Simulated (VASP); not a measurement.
Set up this calculation in VASP 6.6.1, as the native input.

| Item | Value |
| --- | --- |
| Task | dielectric tensor |
| Functional | r2SCAN |
| Potentials or basis | VASP PAW PBE potentials, release 64 (Si, C) |
| Cutoff | 520 eV |
| k mesh | 8 × 8 × 8 |
| Occupations | gaussian, width 0.01 eV |
| Spin | no spin polarisation |
| Dipole correction | no |
| Further INCAR settings | ALGO = Normal; EDIFF = 1e-08 |

The structure of SiC lies in POSCAR:

```
SiC
1.0
    0.0000000000      2.0909302570      2.0909302570
    2.0909302570      0.0000000000      2.0909302570
    2.0909302570      2.0909302570      0.0000000000
Si C
1 1
Direct
    0.0000000000      0.0000000000      0.0000000000
    0.2500000000      0.2500000000      0.2500000000
```

This cell differs from its parent crystal: strain -4.0%.

These files were run (other wordings do the same):

INCAR

```
SYSTEM = SiC
PREC = Accurate ; ENCUT = 520
EDIFF = 1E-8 ; ISMEAR = 0
SIGMA = 0.01 ; LREAL = .FALSE.
LASPH = .TRUE. ; NELM = 80
ALGO = Normal ; ISIF = 2
LWAVE = .FALSE. ; LCHARG = .FALSE.
METAGGA = R2SCAN ; LMIXTAU = .TRUE.
LCALCEPS = .TRUE.
```

KPOINTS

```
Automatic mesh
0
G
  8 8 8
  0 0 0
```

Potentials or basis: VASP PAW PBE potentials, release 64 (Si, C).

Run with:

```bash
$ cat potpaw_PBE.64/Si/POTCAR potpaw_PBE.64/C/POTCAR > POTCAR
$ mpirun -np 1 vasp_std > vasp.out
```

Results of the run:

The band gap on the k mesh is 1.63 eV (least direct gap 5.21 eV). The electronic dielectric tensor (diagonal) is 6.24. The born charges (mean of the diagonal) is Si +2.79; C -2.79 e.

Caveat: the cell differs from its parent crystal (strain -4.0%).

Wall time 29 min on 1 thread of AMD EPYC 7R43 64-Core Processor (Zen 3) (shared host), peak memory 0.19 GiB.

Checking the settings:

The output of the VASP run above holds a warning:

```
One or more components of EFIELD_PEAD are too large for comfort. In
all probability, you are too near to the onset of Zener tunneling.
Possible SOLUTIONS:
) Choose a smaller electric field.
) Use a less dense grid of k-points.
```

The finite field is too strong for this gap and k mesh. Near the onset of Zener tunnelling the polarised state is no longer stable, and the response needn't be linear. A weaker field also needs a tight EDIFF, as the signal shrinks with it.

The run was repeated with this line in the INCAR, all else as before:

```
EFIELD_PEAD = 0.002 0.002 0.002
```

The warning no longer appears.

|  | first run | second run |
| --- | --- | --- |
| electronic dielectric constant, mean of the diagonal | 6.24 | 6.44 |
| largest Born charge in size, mean of the diagonal (e) | 2.79 | 2.89 |

With the change the largest Born charge rises by 0.10 e and the dielectric constant rises by 0.20 (3.2 %). The weaker field's signal is nearer the noise of the electronic convergence, so the difference is a guide to the uncertainty rather than a correction.

Both runs used VASP 6.6.1, the later one in a build with local bug fixes that don't change this comparison. The second took 293 s on one core of an Intel Xeon 6975P-C, on a shared host.
